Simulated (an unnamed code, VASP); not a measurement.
# Cross-check of Ge between VASP and the unnamed code

One calculation is typed for both programs; each brings its own data sets. How far apart do they land? The cell is taken from a series of runs on this material, whose earlier steps may have relaxed, scaled, displaced or heated it; both programs get it as it stands.

Calculated with the unnamed code; plane waves, with VASP 6.6.1 beside it; LDA.

## (1) Starting point

The cell holds 2 atoms: 2 Ge. Its edges and angles: a = 3.951 Å, b = 3.951 Å, c = 25.160 Å, α = 90.0°, β = 90.0°, γ = 120.0°. Vacuum lies along c.

As a file:

```cif
data_structure
_symmetry_space_group_name_H-M 'P 1'
_symmetry_Int_Tables_number 1
_cell_length_a 3.9515
_cell_length_b 3.9515
_cell_length_c 25.1600
_cell_angle_alpha 90.000
_cell_angle_beta 90.000
_cell_angle_gamma 120.000
_cell_volume 340.22
loop_
_atom_site_label
_atom_site_type_symbol
_atom_site_fract_x
_atom_site_fract_y
_atom_site_fract_z
_atom_site_occupancy
Ge1 Ge 0.33333 0.66667 0.41012 1
Ge2 Ge 0.66667 0.33333 0.38480 1
```

## (2) the unnamed code: zone-centre phonons, LDA

The unnamed code runs on its default PAW (the set named soft_2) files.

Second derivatives magnify differences that forces hide, and they need a tight electronic threshold.

Input file input.yaml:

```yaml
crystal:
  lattice:
    - [3.9514613831, 0.0, 0.0]
    - [-1.9757306915, 3.4220659398, 0.0]
    - [0.0, 0.0, 25.16]
  atoms:
    - { symbol: Ge, position: [0.3333333333, 0.6666666667, 0.4101158303] }
    - { symbol: Ge, position: [0.6666666667, 0.3333333333, 0.3847967293] }
  periodic: [true, true, false]
kpoints:
  mp_grid: { grid: [12, 12, 1] }
hamiltonian:
  xc: lda
scf:
  occupations: { method: methfessel_paxton, width: 0.15 }
output:
  eigenvalues: true
phonons:
  method: dfpt
  qmesh: [3, 3, 1]
  temperatures: { t_max: 1000, t_step: 50 }
  qpath:
    path:
      - [0.0, 0.0, 0.0]
      - [0.5, 0.0, 0.0]
      - [0.33333333, 0.33333333, 0.0]
      - [0.0, 0.0, 0.0]
    npoints: 10
```

Launch:

```
> dft run input.yaml --threads 8 --pin off --max-ram 14336MiB --backend cpu --events-out ev --progress --plain --runs-dir out
```

Numbers of over 12 decimals in the logs are rounded to 6 here.

What it wrote:

```text
Warning: crystal.symmetry: narrowed to the stabiliser of the run's FFT grids — unitary ops 12 → 6. A phonons.method: dfpt run fills in the rows of the dynamical matrix that it does not solve by its symmetry operations, which is exact only for operations that map its FFT grids onto themselves: filled in by any other, the frequencies could depend on the order in which like atoms are typed, or, by more than the grids' own error, on where the crystal sits among the grids' points. Excluded: 6 operations. The run can therefore solve more perturbations, solve them on more k-points, or both, and cost more. [rest of the remark cut]
Engine: dft, aarch64-unknown-linux-gnu
Pseudopotentials: kind: paw
Pseudopotential: Ge, paw, valence charge 14, recommended cutoff 420 eV (normal), Ge.paw
Functional definition: SPW92
  exchange = slater_x
  correlation = pw_c
Crystal: 2 atoms, lattice volume = 340.218 Å³
Basis set: ecut = 420 eV, 6745 PW (Γ), exchange–correlation on 54×54×360 points (8 copies of the dense FFT grid, shifted against one another)
Bands: 18, of which v1, the nominal top of the filled ones, is band 14 counted from 1 (13 counted from 0)
Symmetry: 12 space group operations
k-points: 19 of 144 (irreducible under 6 space group operations, time reversal used)
Non-local potential: Ge, projectors of the file, l = 0: 2, l = 1: 2, l = 2: 3, l = 3: 1
PAW form: soft (Blöchl's): semilocal exchange-correlation on the pseudo side does not see the compensation charge
PAW frozen core: Ge, regenerated for the run's functional, and the local potential with it (the file was generated under x = pbe(κ = 0.804, μ = 0.219515), c = pbe(β = 0.066725))
PAW one-centre angular grid: Ge, 590 points (default); XC on 64 Gauss nodes
Initial density: superposition of atomic densities (neutral atoms: chi_scale 0, normalization atom), corrected by the library's trained network
Initial wavefunctions: pseudopotential atomic-orbital guess
Functional: x = slater, c = lda
SCF iter   1: F=—  HF=-8430.212458 eV  |F-HF|=—  |Δ(HF+E_count)|=         —  Δρ=1.76e-3  dr2=5.15e-3  ethr=1.77e-3  ⟨swp⟩=7.7  Hψ=2003  notcnv=0
preconditioner: auto → LDOS  [metal: Δε(μ)=0.000 eV  Ē_g=8.761 eV  σ=0.150 eV  W_gap=0.00  n_scr=14 (ndim 8)  ℏωp=5.7 eV  f_vac=0.808  D(μ)=0.31/eV (n_scr^D=2)  β→1.0]
SCF iter   2: F=—  HF=-8430.210937 eV  |F-HF|=—  |Δ(HF+E_count)|=   1.52e-3  S|Δr|=    0.00e0  Δρ=4.07e-4  dr2=6.05e-4  ethr=1.84e-5  ⟨swp⟩=3.0  Hψ=870  notcnv=0
SCF iter   3: F=—  HF=-8430.210621 eV  |F-HF|=—  |Δ(HF+E_count)|=   3.16e-4  S|Δr|=    0.00e0  Δρ=2.06e-4  dr2=8.24e-5  ethr=2.16e-6  ⟨swp⟩=3.0  Hψ=653  notcnv=0
SCF iter   4: F=—  HF=-8430.210550 eV  |F-HF|=—  |Δ(HF+E_count)|=   7.04e-5  S|Δr|=    0.00e0  Δρ=3.95e-5  dr2=7.29e-6  ethr=2.94e-7  ⟨swp⟩=3.5  Hψ=840  notcnv=0
SCF iter   5: F=—  HF=-8430.210545 eV  |F-HF|=—  |Δ(HF+E_count)|=   5.59e-6  S|Δr|=    0.00e0  Δρ=4.89e-6  dr2=8.77e-8  ethr=2.60e-8  ⟨swp⟩=2.4  Hψ=660  notcnv=0
SCF iter   6: F=—  HF=-8430.210551 eV  |F-HF|=—  |Δ(HF+E_count)|=   6.57e-6  S|Δr|=    0.00e0  Δρ=1.14e-6  dr2=6.30e-9  ethr=3.13e-10  ⟨swp⟩=2.8  Hψ=664  notcnv=0
SCF iter   7: F=—  HF=-8430.210551 eV  |F-HF|=—  |Δ(HF+E_count)|=   8.73e-9  S|Δr|=    0.00e0  Δρ=1.10e-7  dr2=5.12e-11  ethr=2.25e-11  ⟨swp⟩=2.9  Hψ=657  notcnv=0
SCF iter   8: F=-8430.210551 eV  HF=-8430.210551 eV  |F-HF|=1.49e-10  |Δ(HF+E_count)|=   1.71e-9  S|Δr|=    0.00e0  Δρ=1.33e-8  dr2=4.44e-13  ethr=1.00e-12  ⟨swp⟩=12.9  Hψ=2425  notcnv=0
SCF 1 converged in 8 iterations: F = -8430.210551 eV  dr2 = 4.44e-13
  greatest PAW one-centre occupation: 0.998 electrons in one spin orbital (limit 2), on the Ge atom at site 1 (counted from 0), in its partial waves of l = 2
NSCF: frozen V_eff on 19 k-points
WARN: eigensolver did not converge in 8 slots of this pass, the one above among them; of largest residual over every band (k=8): 1 band(s) unlocked (lowest unlocked band 17, counted from 0; max residual 2.82e-4 eV among the unlocked bands, 2.82e-4 eV over every band); of lowest unlocked band (k=2): band 17
NSCF: frozen V_eff on 43 k-points
DFPT response loops at q = (0, 0, 0) (fractional): preconditioner auto → none (partly filled bands, converged f_vac=0.804); β = 0.50; Broyden in place of MSR1
NSCF: frozen V_eff on 156 k-points
DFPT response loops at q = (0, 0.333333, 0) (fractional): mixed as the last ones told, above
NSCF: frozen V_eff on 156 k-points
DFPT response loops at q = (0.333333, 0.333333, 0) (fractional): mixed as the last ones told, above
SCF converged after 8 iterations
Stability not checked: this state was not tested for a lower state beside it, because cold or Methfessel-Paxton smearing, or corrected tetrahedra, fill the levels in a way that the test cannot read (fill_not_monotonic; see scf.lower_state_search)
Free energy (F): -8430.210551 eV
Harris-Foulkes:  -8430.210551 eV  (|F-HF|=1.49e-10)
Internal energy: -8430.209376 eV  (E = F + TS)
E sigma→0 (E₀):  -8430.210257 eV
Entropy (-TS):   -0.001175 eV (-0.587 meV/atom)
Fermi energy:    -4.692300 eV
Step filling:    the computed levels leave a gap of 0.0000 eV = 0.0 smearing widths at the electron count; against every level under it full and every level over it empty, smearing changes F+E_penalty+E_count by -1.175 meV and its σ→0 estimate by -0.882 meV
--- Per-component energies (eV) ---
  E_band       = -662.838161
  E_kinetic    = 222.452367
  E_local      = -34328.715150  (includes V_loc(G=0)·N_el)
  E_nonlocal   = 841.284222
  E_hartree    = 16680.273198
  E_xc         = -149.254437
  E_vxc        = -128.644456  (∫ρ·V_xc dr)
  E_paw        = -3880.286426  (= ΣΔE_a)
  E_vpaw       = -629.762169  (= ΣTr[D̂ρ^β])
  E_aug_tail   = 0.000570  (compensation charges beyond the density's cutoff)
  E_ewald      = 12180.219625
  E_core_change = 3.816652  (= ΣΔE_core)
  E_smearing   = -0.001175  (= −TS)
  E_closure    = -0.000000  (closes the sum)
  Σ components = -8430.210551   (vs F -8430.210551, Δ=0.00e0)
--- Band table (eV; the first three rows and the last of 19) ---
  k-point 0: bands = [... 10 lower, -16.3996, -8.2560, -5.1947, -5.1947, -4.0417, -2.3300, -0.7282, -0.7282]
  k-point 1: bands = [... 10 lower, -16.3194, -8.2836, -6.1204, -5.3675, -3.1576, -2.2854, -0.8271, -0.4146]
  k-point 2: bands = [... 10 lower, -16.0805, -8.6459, -6.9756, -5.7622, -2.6054, -2.1972, -0.4784, 0.1025]
  k-point 18: bands = [... 10 lower, -13.1715, -13.1715, -8.7362, -4.6923, -4.6923, -0.2971, 1.8832, 1.8832]
--- Phonons (Γ-DFPT): 4 representative perturbations + reference (Σ response iterations 14) ---
  ASR residual: 6.821e-5 → 0.000e0 eV/Å²; symmetrization residual: 2.035e-7 eV/Å²
  The last average, over the group as it would stand without the narrowing to the FFT grids, took up to 3.553e-15 eV/Å² of the zone centre's force constants
  ASR residual per site (eV/Å²): 4.47e-6 6.82e-5
  Γ frequencies (cm⁻¹): 0.00 0.00 0.00 165.44 301.63 301.63
--- Phonons (arbitrary-q DFPT): 3 irreducible q on the 3×3×1 mesh ---
  q = [0.0000, 0.0000, 0.0000] (star 1, of the zone-centre solve; hermiticity 3.35e-8, symmetrization 1.21e-10, taken by the last average 4.39e-16): -0.00 -0.00 0.00 165.44 301.63 301.63
  q = [0.0000, 0.3333, 0.0000] (star 6, 6 solved perturbations on 78 of 144 k-point pairs; hermiticity 8.99e-7, symmetrization 4.86e-10, taken by the last average 2.35e-6): 31.59 55.95 80.11 191.14 285.98 292.41
  q = [0.3333, 0.3333, 0.0000] (star 2, 4 solved perturbations in 218 linear systems a pass and spin channel, the states on 78 of 144 k-point pairs; hermiticity 4.44e-7, symmetrization 4.71e-7, taken by the last average 3.27e-6): 59.41 59.41 98.48 228.70 228.70 273.44
  sum rule: each row above includes the acoustic sum rule's correction from the zone centre's row sums; it moved no ω² by more than (0.51 cm⁻¹)²
  mesh force constants: q→R imaginary residual 0.00e0; ASR residual 6.821e-5 → 0.000e0 eV/Å²; symmetrization residual 1.066e-14 eV/Å²
  interpolated dispersion: 31 rows × 6 modes
  density of states and harmonic sums: on the 18×18×1 q-mesh, interpolated from the force constants of a 3×3×1 supercell (no non-analytic term)
  largest difference from the sums on the solved wave vectors: F 1.00e-1 eV, S 1.28e-4 and C_V 2.79e-5 eV/K
  zero-point energy: 0.057564 eV/cell   skipped modes (ω ≤ 0): 3   left out of the sums: 1.54e-3 of the cell's modes: C_V's classical limit lies that fraction below 3 k_B per atom; for a crystal, a wire or a layer, F and S can be off by more, and a phonons.interpolated_qmesh denser along its periods is the remedy for the sampling
```

The job ended after 86 s (8 threads of Arm Neoverse V1, shared host).

In the SCF lines HF is the Harris–Foulkes energy and dr2 the Hartree energy of the density residual, in eV; the loop may stop once dr2 is under the threshold and the program's other checks hold. Hψ counts applications of the Hamiltonian.

(Part 1 of 2 ends here.)

[Lines on the potential files, build, host, timing and source positions are cut from VASP's logs without a mark.]

[Logs are printed without paths, hosts, clocks, repeated set-up lines and the standing remarks that a program may print on its own settings, such as how far it seeks lower states.]

[Hosts, paths, dates, database ids (printed as entryN), source tags and the programs' standing remarks are cut or masked in the printed files.]

[VASP runs that did not converge can be left out without a line of their own.]
